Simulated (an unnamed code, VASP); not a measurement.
# WS2 (2H-WS2 bilayer, AA) in two plane-wave programs, part 2 of 2

Aim: how closely do two programs agree when they are given the same cell, functional and k mesh? The cell is taken from a series of runs on this material, whose earlier steps may have relaxed, scaled, displaced or heated it; both programs get it as it stands.

VASP 6.6.1 and the unnamed code.

So far: Set-up; VASP: single point, r2SCAN with D4.

## Step 3: unnamed code: single point, r2SCAN with D4

Level of this step: the unnamed code beside VASP: Kohn-Sham DFT, plane waves, r2SCAN with D4 (unnamed code).

The unnamed code runs on its default PAW (the set named soft_2) files.

The same cell, functional, mesh and smearing now go to the unnamed code, which takes its cutoff from its data sets.

Contents of input.yaml:

```yaml
crystal:
  lattice:
    - [3.1714976087, 0.0, 0.0]
    - [-1.5857488043, 2.7465974972, 0.0]
    - [0.0, 0.0, 27.9817302986]
  atoms:
    - { symbol: S, position: [0.3333333333, 0.6666666667, 0.3216384371] }
    - { symbol: W, position: [0.0, 0.0, 0.377433654] }
    - { symbol: S, position: [0.3333333333, 0.6666666667, 0.4332113895] }
    - { symbol: S, position: [0.3333333333, 0.6666666667, 0.5667886105] }
    - { symbol: W, position: [0.0, 0.0, 0.622566346] }
    - { symbol: S, position: [0.3333333333, 0.6666666667, 0.6783615629] }
kpoints:
  mp_grid: { grid: [18, 18, 1] }
  band_path:
    path: [[0, 0, 0], [0.5, 0, 0], [0.33333333, 0.33333333, 0], [0, 0, 0]]
    npoints: 16
hamiltonian:
  xc: r2scan
  dispersion: d4
scf:
  occupations: { method: fermi_dirac, width: 0.02585 }
  convergence: { dr2_threshold: 1.0e-10 }
efield:
  axis: 3
  dipole_correction: true
  ramp_position: 0.97
  ramp_width: 0.06
  amplitude: 0
output:
  dos: { projected: true, e_range: [-6, 5] }
  bader: true
  write_potential: true
  write_density: true
  volumetric_format: npy
  elf: true
```

The run is started by

```console
> dft run input.yaml --threads 4 --pin off --max-ram 6144MiB --backend cpu --events-out ev --progress --plain --runs-dir out
```

Numbers of over 12 decimals in the logs are rounded to 6 here.

Log:

```text
Engine: dft, aarch64-unknown-linux-gnu
Pseudopotentials: kind: paw
Pseudopotential: S, paw, valence charge 6, recommended cutoff 500 eV (meta_gga), S.paw
Pseudopotential: W, paw, valence charge 14, recommended cutoff 500 eV (meta_gga), W.paw
Functional definition: r2SCAN
  parameter k0 = 0.174
  parameter k1 = 0.065
  parameter a1 = 4.9479
  exchange = r2scan_x(k0 = k0, k1 = k1, a1 = a1)
  correlation = r2scan_c
Crystal: 6 atoms, lattice volume = 243.744 Å³
Basis set: ecut = 500 eV, 6145 PW (Γ), exchange–correlation on 96×96×864 points (64 copies of the dense FFT grid, shifted against one another)
Bands: 32, of which v1, the nominal top of the filled ones, is band 26 counted from 1 (25 counted from 0)
Symmetry: 6 space group operations
k-points: 37 of 324 (time reversal used)
Non-local potential: S, projectors of the file, l = 0: 2, l = 1: 2, l = 2: 2
Non-local potential: W, projectors of the file, l = 0: 3, l = 1: 2, l = 2: 2, l = 3: 1
PAW form: soft (Blöchl's): semilocal exchange-correlation on the pseudo side does not see the compensation charge
PAW frozen core: S, regenerated for the run's functional (the file was generated under x = pbe(κ = 0.804, μ = 0.219515), c = pbe(β = 0.066725))
PAW frozen core: W, regenerated for the run's functional (the file was generated under x = pbe(κ = 0.804, μ = 0.219515), c = pbe(β = 0.066725))
PAW one-centre angular grid: S, 302 points (default); XC on 160 Gauss nodes
PAW one-centre angular grid: W, 590 points (default); XC on 160 Gauss nodes
Initial density: superposition of atomic densities (neutral atoms: chi_scale 0, normalization atom), corrected by the library's trained network
Initial wavefunctions: pseudopotential atomic-orbital guess
Functional: x = r2scan, c = r2scan; τ floored in thin density (d = 2e-4 eV/Å³)
SCF iter   1: F=—  HF=-24423.825662 eV  |F-HF|=—  |Δ(HF+E_count)|=         —  Δρ=5.59e-3  dr2=8.38e-2  dr2_τ=1.75e-1  ethr=1.77e-3  p=0.000 e·Å  D=5.85e-14 V/Å  ΔV_dip=-0.00 eV  dr2_dipole=1.45e-8  V_vac-E_F(+/−)=5.05/5.05 eV  ⟨swp⟩=9.3  Hψ=6555  notcnv=0
efield: sawtooth ramp at fractional position 0.9700 (set: `efield.ramp_position`, or a place that a band, a saddle search or an elastic batch's reference lends), width 0.0600; the density the first Hamiltonian is built on has a dipole p = 0.000 e·Å; the dipole correction subtracts the counter field D = 5.85e-14 V/Å, which shifts the + side's vacuum level by -0.00 eV against the − side's; the planar-averaged density in the ramp window peaks in size at 2.4e-5 e/Å³
preconditioner: auto → Resta (q_TF=auto, 2.109 Å⁻¹)  ε∞=3.6  [insulator: Δε(μ)=1.691 eV  Ē_g=8.812 eV  σ=0.026 eV  W_gap=1.00  n_scr=18 (ndim 8)  ℏωp=14.3 eV  f_vac=0.532  D(μ)=0.00/eV (n_scr^D=0)  ε∞_Penn≈3.6  vacuum switching on, ρ_ref=5.6e-3 e/Å³]
SCF iter   2: F=—  HF=-24423.962911 eV  |F-HF|=—  |Δ(HF+E_count)|=   1.37e-1  Δρ=3.40e-3  dr2=3.41e-2  dr2_τ=4.93e-3  ethr=1.61e-4  p=-0.000 e·Å  D=-2.11e-5 V/Å  ΔV_dip=0.00 eV  dr2_dipole=8.62e-9  V_vac-E_F(+/−)=4.90/4.90 eV  ⟨swp⟩=3.2  Hψ=2486  notcnv=0  defer=55
SCF iter   3: F=—  HF=-24423.962901 eV  |F-HF|=—  |Δ(HF+E_count)|=   1.03e-5  Δρ=2.18e-3  dr2=4.17e-3  dr2_τ=4.70e-4  ethr=6.56e-5  p=-0.000 e·Å  D=-1.01e-5 V/Å  ΔV_dip=0.00 eV  dr2_dipole=1.57e-10  V_vac-E_F(+/−)=4.91/4.91 eV  ⟨swp⟩=2.6  Hψ=1712  notcnv=0  defer=55
SCF iter   4: F=—  HF=-24423.969384 eV  |F-HF|=—  |Δ(HF+E_count)|=   6.48e-3  Δρ=3.13e-4  dr2=1.06e-3  dr2_τ=3.81e-5  ethr=8.02e-6  p=-0.000 e·Å  D=-3.00e-6 V/Å  ΔV_dip=0.00 eV  dr2_dipole=5.06e-9  V_vac-E_F(+/−)=4.87/4.87 eV  ⟨swp⟩=3.2  Hψ=2881  notcnv=0  defer=55
SCF iter   5: F=—  HF=-24423.969373 eV  |F-HF|=—  |Δ(HF+E_count)|=   1.07e-5  Δρ=1.20e-4  dr2=1.08e-4  dr2_τ=4.28e-6  ethr=2.04e-6  p=0.000 e·Å  D=6.20e-6 V/Å  ΔV_dip=-0.00 eV  dr2_dipole=1.26e-9  V_vac-E_F(+/−)=4.85/4.85 eV  ⟨swp⟩=2.1  Hψ=1572  notcnv=0  defer=55
SCF iter   6: F=—  HF=-24423.969423 eV  |F-HF|=—  |Δ(HF+E_count)|=   4.96e-5  Δρ=3.88e-5  dr2=5.44e-6  dr2_τ=2.96e-7  ethr=2.09e-7  p=0.000 e·Å  D=1.65e-6 V/Å  ΔV_dip=-0.00 eV  dr2_dipole=2.84e-11  V_vac-E_F(+/−)=4.85/4.85 eV  ⟨swp⟩=2.0  Hψ=1575  notcnv=0  defer=55
SCF iter   7: F=—  HF=-24423.969446 eV  |F-HF|=—  |Δ(HF+E_count)|=   2.35e-5  Δρ=1.01e-5  dr2=7.62e-7  dr2_τ=3.26e-8  ethr=1.05e-8  p=0.000 e·Å  D=2.56e-7 V/Å  ΔV_dip=-0.00 eV  dr2_dipole=3.33e-14  V_vac-E_F(+/−)=4.84/4.84 eV  ⟨swp⟩=3.7  Hψ=2633  notcnv=0  defer=55
SCF iter   8: F=—  HF=-24423.969615 eV  |F-HF|=—  |Δ(HF+E_count)|=   1.69e-4  Δρ=2.70e-6  dr2=4.89e-8  dr2_τ=2.99e-9  ethr=1.47e-9  p=0.000 e·Å  D=7.23e-8 V/Å  ΔV_dip=-0.00 eV  dr2_dipole=7.21e-13  V_vac-E_F(+/−)=4.84/4.84 eV  ⟨swp⟩=3.0  Hψ=1991  notcnv=0  defer=55
SCF iter   9: F=—  HF=-24423.969615 eV  |F-HF|=—  |Δ(HF+E_count)|=   8.63e-8  Δρ=8.61e-7  dr2=4.65e-9  dr2_τ=3.49e-10  ethr=9.39e-11  p=-0.000 e·Å  D=-3.86e-7 V/Å  ΔV_dip=0.00 eV  dr2_dipole=7.74e-12  V_vac-E_F(+/−)=4.84/4.84 eV  ⟨swp⟩=3.4  Hψ=2561  notcnv=0  defer=55
SCF iter  10: F=—  HF=-24423.969615 eV  |F-HF|=—  |Δ(HF+E_count)|=   3.40e-9  Δρ=9.85e-7  dr2=7.01e-9  dr2_τ=5.36e-10  ethr=8.95e-12  p=0.000 e·Å  D=6.08e-7 V/Å  ΔV_dip=-0.00 eV  dr2_dipole=2.98e-11  V_vac-E_F(+/−)=4.84/4.84 eV  ⟨swp⟩=2.8  Hψ=2408  notcnv=0  defer=55
SCF iter  11: F=—  HF=-24423.969615 eV  |F-HF|=—  |Δ(HF+E_count)|=  7.97e-10  Δρ=2.02e-7  dr2=2.96e-10  dr2_τ=1.67e-11  ethr=8.95e-12  p=-0.000 e·Å  D=-2.42e-7 V/Å  ΔV_dip=0.00 eV  dr2_dipole=4.20e-12  V_vac-E_F(+/−)=4.84/4.84 eV  ⟨swp⟩=2.0  Hψ=1606  notcnv=0  defer=55
SCF iter  12: F=-24423.969615 eV  HF=-24423.969615 eV  |F-HF|=1.09e-11  |Δ(HF+E_count)|=  2.22e-10  Δρ=9.34e-8  dr2=8.13e-11  dr2_τ=4.25e-12  ethr=1.00e-12  p=0.000 e·Å  D=2.07e-7 V/Å  ΔV_dip=-0.00 eV  dr2_dipole=3.98e-12  V_vac-E_F(+/−)=4.84/4.84 eV  ⟨swp⟩=9.6  Hψ=3691  notcnv=0
SCF 1 converged in 12 iterations: F = -24423.969615 eV  dr2 = 8.13e-11
  greatest PAW one-centre occupation: 0.999 electrons in one spin orbital (limit 2), on the W atom at site 4 (counted from 0), in its partial waves of l = 0
NSCF: frozen V_eff on 49 k-points
efield: sawtooth ramp at fractional position 0.9700 (kept from the solve that this one continues, or follows in the run), width 0.0600; the density the first Hamiltonian is built on has a dipole p = 0.000 e·Å; the dipole correction subtracts the counter field D = 2.07e-7 V/Å, which shifts the + side's vacuum level by -0.00 eV against the − side's; the planar-averaged density in the ramp window peaks in size at 1.4e-6 e/Å³
WARN: The output density's exchange-correlation potential varies sharply where the density is thin. Do not read a vacuum level from v_tot or v_xc, or from such a field of the output density. On a cell that repeats whose density bears no net charge and no dipole along the vacuum's axis use v_es (v_loc + v_h of the components); under efield.dipole_correction with no amplitude use v_es + v_field, which holds any externa [...]
SCF converged after 12 iterations
Free energy (F): -24423.969615 eV
Harris-Foulkes:  -24423.969615 eV  (|F-HF|=1.09e-11)
Internal energy: -24423.969615 eV  (E = F + TS)
E sigma→0 (E₀):  -24423.969615 eV
Fermi energy:    2.520251 eV
Dipole field:    D = -0.000002 V/Å  (p = -0.000003 e·Å, saw-weighted, corrected)
Work function:   Φ+ = 4.8387 eV   Φ− = 4.8386 eV
Levels:          The Fermi level and band energies are counted from a zero that moves with the ramp; work functions are not
--- Per-component energies (eV) ---
  E_band       = -906.374966
  E_kinetic    = 1333.601443
  E_local      = -44016.410919  (includes V_loc(G=0)·N_el)
  E_nonlocal   = 115.488375
  E_hartree    = 21401.766790
  E_xc         = -866.613567
  E_vxc        = -900.254879  (∫ρ·V_xc dr)
  E_paw        = -19624.420048  (= ΣΔE_a)
  E_vpaw       = -287.198841  (= ΣTr[D̂ρ^β])
  E_aug_tail   = -0.000095  (compensation charges beyond the density's cutoff)
  E_vtau       = 44.867105  (kinetic-family band-sum trace: ∫τ·v_τ [+ j·A + Jᵃ·Aᵃ] dr)
  E_efield     = 0.000000  (sawtooth field / dipole correction)
  E_vefield    = 0.000000  (∫n·V_field dr)
  E_ewald      = 17234.972442
  E_disp       = -0.739070  (pairwise vdW)
  E_core_change = -1.614965  (= ΣΔE_core)
  E_smearing   = -0.000000  (= −TS)
  E_closure    = -0.000000  (closes the sum)
  Σ components = -24423.969615   (vs F -24423.969615, Δ=0.00e0)
--- Band table (eV; the first three rows and the last of 37) ---
  k-point 0: bands = [... 22 lower, -0.3112, -0.3112, 1.2569, 1.6661, 4.5380, 4.5380, 4.5604, 4.5604, ... 2 higher]
  k-point 1: bands = [... 22 lower, -0.2450, -0.0672, 1.2407, 1.6247, 4.4801, 4.5167, 4.5433, 4.6172, ... 2 higher]
  k-point 2: bands = [... 22 lower, -0.1722, 0.1066, 1.1689, 1.4802, 4.1900, 4.3531, 4.4297, 4.5029, ... 2 higher]
  k-point 36: bands = [... 22 lower, -1.2168, -0.9269, 1.4088, 1.4410, 3.3896, 3.3900, 4.8885, 5.1535, ... 2 higher]
--- Bader charges: 6 sites ---
  site symbol  charge [e]  shift [e]
     0      S     -0.7305     0.0023
     1      W      1.4612     0.0047
     2      S     -0.7307     0.0023
     3      S     -0.7307     0.0023
     4      W      1.4612     0.0047
     5      S     -0.7305     0.0023
  estimated error of the sums over rays = 3.8e-4 e
```

Run time: 37 s. Hardware: 4 threads of Arm Neoverse V2, shared host.

## Step 4: Side by side

Known differences besides the potentials themselves: VASP keeps PBE cores, the unnamed code makes them for the functional; the data sets hold 52 valence electrons in the unnamed code (on its default PAW (the set named soft_2) files) and 36 in VASP; the cutoff is 500 eV in the unnamed code and 580 eV in VASP. Total energies have different zeros and are not compared.

The two programs side by side:

```
              quantity  unnamed  VASP  difference
gap on the k mesh (eV)   1.723  1.742      -0.018
```

A gap on the mesh is an upper bound, since the band edges may lie between its points; neither run holds spin-orbit coupling, which can move the band edges of a compound of W. VASP's last cycles still show a density residual of 9e-03, so its state may not be settled. Where the cell holds vacuum, a pressure given here is an average over it and none of the material.

## Step 5: Results

```
difference in gap on the k mesh (single point, r2SCAN with D4) : -0.018 eV
```

In words: The difference in gap on the k mesh is -0.018 eV (single point, r2SCAN with D4), within the 0.08 eV picked in this series as the mark of a large difference. The data sets hold unlike numbers of valence electrons (52 in the unnamed code and 36 in VASP), so part of the differences may come from the potentials. VASP runs on this material, other cells and data sets included, that failed, at least at their first try: single point, r2SCAN (not converged). How closely two codes agree says nothing of how well the functional describes the real material.

[Lines on the potential files, build, host, timing and source positions are cut from VASP's logs without a mark.]

[Logs are printed without paths, hosts, clocks, repeated set-up lines and the standing remarks that a program may print on its own settings, such as how far it seeks lower states.]

[Hosts, paths, dates, database ids (printed as entryN), source tags and the programs' standing remarks are cut or masked in the printed files.]

[VASP runs that did not converge can be left out without a line of their own.]
